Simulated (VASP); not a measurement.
# Gd2O (Pn-3m) in VASP: single point with PBE

Aim: the single point of Gd2O with PBE.

Program: VASP 6.6.1. These are calculated values, not measurements. Logs are shortened: lines on timing, memory, paths and dates and some standing lists are left out, and cuts for length are marked.

## Step 1: The cell of the first run

The structure is cubic, space group Pn-3m (No. 224). Conventional cell: a = 5.305 Å, b = 5.305 Å, c = 5.305 Å, α = 90.00°, β = 90.00°, γ = 90.00°. Gd (site symmetry -3m) has 2 O at 2.30 Å within 3.0 Å. Within 3.0 Å of O (site symmetry -43m) lie 4 Gd at 2.30 Å.

## Step 2: Single point, PBE, collinear spin, ferromagnetic start

Input file INCAR:

```
ALGO = Normal ; EDIFF = 1E-6
ENCUT = 520 ; GGA = PE
ISIF = 2 ; ISMEAR = 0
ISPIN = 2 ; LASPH = T
LCHARG = T ; LELF = T
LMAXMIX = 6 ; LORBIT = 11
LREAL = F ; LVHAR = T
LWAVE = F ; MAGMOM = 7.5 7.5 7.5 7.5 0 0
NBANDS = 55 ; NELM = 150
PREC = Accurate ; SIGMA = 0.1
```

Input file KPOINTS:

```
k-points
0
Gamma
  6 6 6
```

Input file POSCAR:

```
Gd2O
1.0
    5.3046437067      0.0000000000      0.0000000000
    0.0000000000      5.3046437067      0.0000000000
    0.0000000000      0.0000000000      5.3046437067
Gd O
4 2
Direct
    0.2500000000      0.2500000000      0.2500000000
    0.2500000000      0.7500000000      0.7500000000
    0.7500000000      0.7500000000      0.2500000000
    0.7500000000      0.2500000000      0.7500000000
    0.0000000000      0.0000000000      0.0000000000
    0.5000000000      0.5000000000      0.5000000000
```

Potentials or basis: VASP PAW PBE potentials, release 64 (Gd, O).

Command:

```console
> cat potpaw_PBE.64/Gd/POTCAR potpaw_PBE.64/O/POTCAR > POTCAR
> mpirun -np 1 vasp_std > vasp.out
```

OUTCAR:

```text
EDIFF = 1E-6
   ENCUT = 520
   GGA = PE
   ISIF = 2
   ISMEAR = 0
   ISPIN = 2
   LASPH = T
   LORBIT = 11
   LREAL = F
   NELM = 150
   PREC = Accurate

 ion  position               nearest neighbor table
   1  0.250  0.250  0.250-   5 2.30   6 2.30
   2  0.250  0.750  0.750-   5 2.30   6 2.30
   3  0.750  0.750  0.250-   5 2.30   6 2.30
   4  0.750  0.250  0.750-   5 2.30   6 2.30
   5  0.000  0.000  0.000-   1 2.30   2 2.30   3 2.30   4 2.30
   6  0.500  0.500  0.500-   1 2.30   2 2.30   3 2.30   4 2.30

  LATTYP: Found a simple cubic cell.
 ALAT       =     5.3046437067

  Lattice vectors:

 A1 = (   5.3046437067,   0.0000000000,   0.0000000000)
 A2 = (   0.0000000000,   5.3046437067,   0.0000000000)
 A3 = (   0.0000000000,   0.0000000000,   5.3046437067)

Analysis of symmetry for initial positions (statically):
=====================================================================
 Subroutine PRICEL returns:
 Original cell was already a primitive cell.

 Routine SETGRP: Setting up the symmetry group for a
 simple cubic supercell.

 Subroutine GETGRP returns: Found 48 space group operations
 (whereof 24 operations were pure point group operations)
 out of a pool of 48 trial point group operations.

The static configuration has the point symmetry T_d .
 The point group associated with its full space group is O_h .

Analysis of symmetry for dynamics (positions and initial velocities):
=====================================================================
 Subroutine PRICEL returns:
 Original cell was already a primitive cell.

 Routine SETGRP: Setting up the symmetry group for a
 simple cubic supercell.

 Subroutine GETGRP returns: Found 48 space group operations
 (whereof 24 operations were pure point group operations)
 out of a pool of 48 trial point group operations.

The dynamic configuration has the point symmetry T_d .
 The point group associated with its full space group is O_h .

Analysis of structural, dynamic, and magnetic symmetry:
=====================================================================
 Subroutine PRICEL returns:
 Original cell was already a primitive cell.

 Routine SETGRP: Setting up the symmetry group for a
 simple cubic supercell.

 Subroutine GETGRP returns: Found 48 space group operations
 (whereof 24 operations were pure point group operations)
[... 141 lines left out ...]
 maximum number of plane-waves:      4068
 NGX is ok and might be reduce to    40
   NGX = 19   NGY = 19   NGZ = 19

 number of electron      83.9999958 magnetization      25.9665266

 Free energy of the ion-electron system (eV)
  ---------------------------------------------------
  ext. energy  EPLUGINS =         0.00000000
  ---------------------------------------------------
  free energy    TOTEN  =       -67.17210758 eV

  energy without entropy =      -67.14403942  energy(sigma->0) =      -67.15807350

 E-fermi :   3.3864     XC(G=0):  -9.9359

 val. band max:        3.3853938511   @ k =   0.5000   0.0000   0.0000
 cond. band min:       3.3927248345   @ k =   0.5000   0.1667   0.1667
 fundamental gap:      0.0073309834
 Fermi energy:         3.3863556712

 spin component 1

 k-point     1 :       0.0000    0.0000    0.0000
  band No.  band energies     occupation
      1     -41.8844      1.00000
      2     -41.8287      1.00000
      3     -41.8287      1.00000
      4     -41.8287      1.00000
      5     -20.4239      1.00000
      6     -19.5214      1.00000
[... 1129 lines left out ...]
     53       1.5683      1.00000
     54       1.5683      1.00000
 Fermi energy:         3.3863556712

 spin component 2

 k-point     1 :       0.0000    0.0000    0.0000
  band No.  band energies     occupation
      1     -38.8770      1.00000
      2     -38.8009      1.00000
      3     -38.8009      1.00000
      4     -38.8009      1.00000
      5     -19.0944      1.00000
      6     -17.5741      1.00000
[... 1129 lines left out ...]
     53       4.1836      0.00000
     54       4.1836      0.00000
 [bands above 54 left out]

------------------------ aborting loop because EDIFF is reached ----------------------------------------

  FORCE on cell =-STRESS in cart. coord.  units (eV):
  Direction    XX          YY          ZZ          XY          YZ          ZX
  --------------------------------------------------------------------------------------
  -------------------------------------------------------------------------------------
  Total        0.4591548      0.4591548      0.4591548      0.0000000     -0.0000000     -0.0000000
  in kB        4.9283439      4.9283439      4.9283439      0.0000000     -0.0000000     -0.0000000
  external PRESSURE =       4.9283439 kB  Pullay stress =       0.0000000 kB

 VOLUME and BASIS-vectors are now :
 -----------------------------------------------------------------------------
  energy-cutoff  :      520.00
  volume of cell :      149.27
      direct lattice vectors                 reciprocal lattice vectors
     5.304643707  0.000000000  0.000000000     0.188514075  0.000000000  0.000000000
     0.000000000  5.304643707  0.000000000     0.000000000  0.188514075  0.000000000
     0.000000000  0.000000000  5.304643707     0.000000000  0.000000000  0.188514075

 POSITION                                       TOTAL-FORCE (eV/Angst)
 -----------------------------------------------------------------------------------
      1.32616      1.32616      1.32616        -0.000000      0.000000     -0.000000
      1.32616      3.97848      3.97848         0.000000     -0.000000     -0.000000
      3.97848      3.97848      1.32616        -0.000000     -0.000000     -0.000000
      3.97848      1.32616      3.97848        -0.000000      0.000000      0.000000
      0.00000      0.00000      0.00000        -0.000000     -0.000000     -0.000000
      2.65232      2.65232      2.65232        -0.000000      0.000000     -0.000000
 -----------------------------------------------------------------------------------
    total drift:                                0.000000     -0.000000     -0.000000

  FREE ENERGIE OF THE ION-ELECTRON SYSTEM (eV)
  ---------------------------------------------------
  free  energy   TOTEN  =       -67.1721075825 eV

  energy  without entropy=      -67.1440394230  energy(sigma->0) =      -67.15807350

 total charge

# of ion       s       p       d       f       tot
--------------------------------------------------
    1        2.053   5.603   0.499   7.054  15.209
    2        2.053   5.603   0.499   7.054  15.209
    3        2.053   5.603   0.499   7.054  15.209
    4        2.053   5.603   0.499   7.054  15.209
    5        1.570   3.452   0.000   0.000   5.021
    6        1.570   3.452   0.000   0.000   5.021
--------------------------------------------------
tot         11.353  29.314   1.995  28.216  70.878

 magnetization (x)

# of ion       s       p       d       f       tot
--------------------------------------------------
    1       -0.006  -0.088  -0.053   6.754   6.608
    2       -0.006  -0.088  -0.053   6.754   6.608
    3       -0.006  -0.088  -0.053   6.754   6.608
    4       -0.006  -0.088  -0.053   6.754   6.608
    5       -0.003  -0.048   0.000   0.000  -0.051
    6       -0.003  -0.048   0.000   0.000  -0.051
--------------------------------------------------
tot         -0.029  -0.448  -0.211  27.017  26.330
```

It took 61 min on 1 thread of Intel Xeon Platinum 8259CL at 2.50GHz (Skylake/Cascade Lake), shared host; peak memory 0.46 GiB.

Results:

```
Free energy                                           : -67.1721 eV
Pressure                                              : 0.5 GPa
Net moment                                            : 25.97 μB per cell
Site moments                                          : Gd +6.61; O -0.05 μB
Valence electrons inside the program's atomic spheres : Gd 15.21; O 5.02
```

Levels at points of the mesh, in eV from the Fermi level:
Spin up:
```
           k point  band 51  band 52  band 53  band 54  band 55
(0.00, 0.00, 0.00)    -3.17    -3.17    -3.17    -1.10    -1.10
(0.50, 0.00, 0.00)    -3.88    -3.88    -2.06    -2.06     0.05
(0.50, 0.50, 0.00)    -3.69    -3.69    -1.26    -1.26    -0.87
(0.50, 0.50, 0.50)    -3.39    -3.39    -1.82    -1.82    -1.82
```
Spin down:
```
           k point  band 24  band 25  band 26  band 27  band 28  band 29  band 30  band 31  band 32  band 33
(0.00, 0.00, 0.00)    -3.99    -3.99    -0.93    -0.93    -0.85    -0.85    -0.85     0.27     0.44     0.45
(0.50, 0.00, 0.00)    -4.52    -2.14    -2.14    -0.08    -0.08     0.00     0.00     0.06     0.06     0.37
(0.50, 0.50, 0.00)    -4.29    -1.29    -1.29    -0.95    -0.95     0.11     0.11     0.22     0.22     0.23
(0.50, 0.50, 0.50)    -4.12    -1.79    -1.79    -1.79     0.28     0.31     0.31     0.31     0.36     0.36
```

Caveat: the bands computed are all filled at some k points, so no gap is given; spin-orbit coupling is left out, which moves the levels of the heavy elements; without U or exact exchange the f levels are misplaced, which can close gaps and shift moments and volumes.

Checking the settings:

There is a warning in the output of the VASP run above:

```
Your highest band is occupied at some k-points! Unless you are
performing a calculation for an insulator or semiconductor, without
unoccupied bands, you have included TOO FEW BANDS!! Please increase
the parameter NBANDS in file INCAR to ensure that the highest band
is unoccupied at all k-points. It is always recommended to include
a few unoccupied bands to accelerate the convergence of
molecular-dynamics runs (even for insulators or semiconductors),
since the presence of unoccupied bands improves wavefunction
prediction and helps to suppress 'band-crossings'.
```

With 55 bands the highest one wasn't always empty. A run without an empty band can't tell whether further states should be occupied, and if they should, its results are off.

So the calculation was run again with this line in the INCAR, and nothing else changed:

```
NBANDS = 77
```

The warning no longer appears.

|  | first run | second run |
| --- | --- | --- |
| energy per atom, σ → 0 (eV) | -11.1930 | -11.2698 |
| pressure (GPa) | 0.49 | -0.07 |
| size of the cell's net moment (μB) | 25.97 | 28.81 |

With the change the net moment rises by 2.84 μB and the energy per atom falls by 0.0768 eV. The two runs also end with different moments, so these changes may include one of magnetic state.

Both runs used VASP 6.6.1, the later one in a build with local bug fixes that don't change this comparison. The second took 27 min on one core of an Intel Xeon Platinum 8259CL, on a shared host.
